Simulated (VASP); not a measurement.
# GaAs: G0W0 on PBE, by tags set

GaAs, F-43m (no. 216), 2 atoms in the cell. PBE, GW; PAW potentials As_GW, Ga_d_GW (PBE set).

| Tags set | Quasiparticle gap on the mesh (eV) | Gap of the starting point on the mesh (eV) | Quasiparticle gap at the zone centre (eV) | Starting gap at the zone centre (eV) | Correction of the gap between the band edges on the mesh (eV) | Time (s) |
|---|---|---|---|---|---|---|
| defaults | 1.41 | 0.49 | 1.41 | 0.49 | 0.92 | 40 |
| LMAXFOCKAE=-1 | 1.36 | 0.49 | 1.36 | 0.49 | 0.88 | 41 |
| LMAXFOCKAE=0 | 1.40 | 0.49 | 1.40 | 0.49 | 0.91 | 34 |
| LMAXFOCKAE=2 | 1.41 | 0.49 | 1.41 | 0.49 | 0.92 | 35 |
| NMAXFOCKAE=2 | 1.43 | 0.49 | 1.43 | 0.49 | 0.94 | 43 |
| LMAXFOCK=2 | 1.43 | 0.49 | 1.43 | 0.49 | 0.94 | 34 |
| LASPH=False | 1.41 | 0.48 | 1.41 | 0.48 | 0.92 | 28 |

Limits: the gaps are those between levels on the mesh, so a band edge that lies off it isn't seen; an odd mesh misses the points of the zone boundary, where band edges often lie.

## Input of the first row

INCAR.step1:
```
PREC = Accurate
ENCUT = 500
ISMEAR = 0
SIGMA = 0.05
LASPH = T
LREAL = F
GGA = PE
ALGO = Normal
EDIFF = 1E-8
NELM = 150
LWAVE = T
LCHARG = F
KPAR = 4
```

INCAR.step2, as INCAR.step1 but for:
```
- ALGO = Normal
- NELM = 150
+ ALGO = Exact
+ NELM = 1
+ ISTART = 1
+ NBANDS = 216
+ LOPTICS = T
```

INCAR.step3:
```
PREC = Accurate
ENCUT = 500
ISMEAR = 0
SIGMA = 0.05
LASPH = T
LREAL = F
GGA = PE
ALGO = EVGW0
NBANDS = 216
NBANDSGW = 13
ENCUTGW = 160
NOMEGA = 96
PRECFOCK = Fast
ISTART = 1
LWAVE = F
LCHARG = F
NELMGW = 1
OMEGAMAX = 30
KPAR = 4
```

KPOINTS:
```
k-points
0
Gamma
  3 3 3
```

POSCAR:
```
GaAs
1.0
    0.0000000000      2.8268500000      2.8268500000
    2.8268500000      0.0000000000      2.8268500000
    2.8268500000      2.8268500000      0.0000000000
As Ga
1 1
Direct
    0.7500000000      0.7500000000      0.7500000000
    0.0000000000      0.0000000000      0.0000000000
```

Commands (each step's output is kept before the next begins):
```
cat potpaw_PBE.64/As_GW/POTCAR potpaw_PBE.64/Ga_d_GW/POTCAR > POTCAR
cp INCAR.step1 INCAR
mpirun -np 4 vasp_std > vasp.out
cp INCAR.step2 INCAR
mpirun -np 4 vasp_std > vasp.out
cp INCAR.step3 INCAR
mpirun -np 4 vasp_std > vasp.out
```

Changes of the last row against the first:
```
(all steps)
- LASPH = True
+ LASPH = False
```

VASP 6.6.1 took 40 s on 4 cores (Intel Xeon Platinum 8124M @ 3.00GHz (Skylake/Cascade Lake)), a shared host.

Checking the settings:

The output of the VASP runs behind these results holds a warning:

```
Automatic setting of frequency mesh for GW failed. Frequency mesh
properly not suitable for determining QP energies. Consider
increasing number of kpoints.
```

The frequency grid is too coarse. The warning speaks of k-points, but it appears when OMEGAMAX/NOMEGA is more than about half the Kohn–Sham gap, and a denser frequency grid ends it on the same k mesh.

Each run in the table below was done again with the change shown and all else as before, and then once more to test whether that is enough. The warning no longer appears.

| run | change | quantity | first run | second run | third run |
| --- | --- | --- | --- | --- | --- |
| GaAs, PBE, 3×3×3 mesh, LMAXFOCKAE 2 | NOMEGA 96 → 192, then NOMEGA 288 | quasiparticle gap (eV) | 1.41 | 1.39 | 1.39 |
| GaAs, PBE, 3×3×3 mesh, LMAXFOCKAE 0 | NOMEGA 96 → 192, then NOMEGA 288 | quasiparticle gap (eV) | 1.40 | 1.38 | 1.38 |
| GaAs, PBE, 3×3×3 mesh, NMAXFOCKAE 2 | NOMEGA 96 → 192, then NOMEGA 288 | quasiparticle gap (eV) | 1.43 | 1.41 | 1.41 |
| GaAs, PBE, 3×3×3 mesh, LMAXFOCKAE -1 | NOMEGA 96 → 192, then NOMEGA 288 | quasiparticle gap (eV) | 1.36 | 1.35 | 1.35 |

The first change moves the values by up to 0.02 eV, and the next by less than 0.01 eV, which is a guide to the uncertainty that this setting still leaves. The k mesh, the bands and the response cutoff are unchanged, so this says nothing about their convergence.

All runs used VASP 6.6.1, the later ones in a build with local bug fixes that don't change this comparison. The second runs took 54 s to 65 s each on one core of an Intel Xeon, on a shared host.
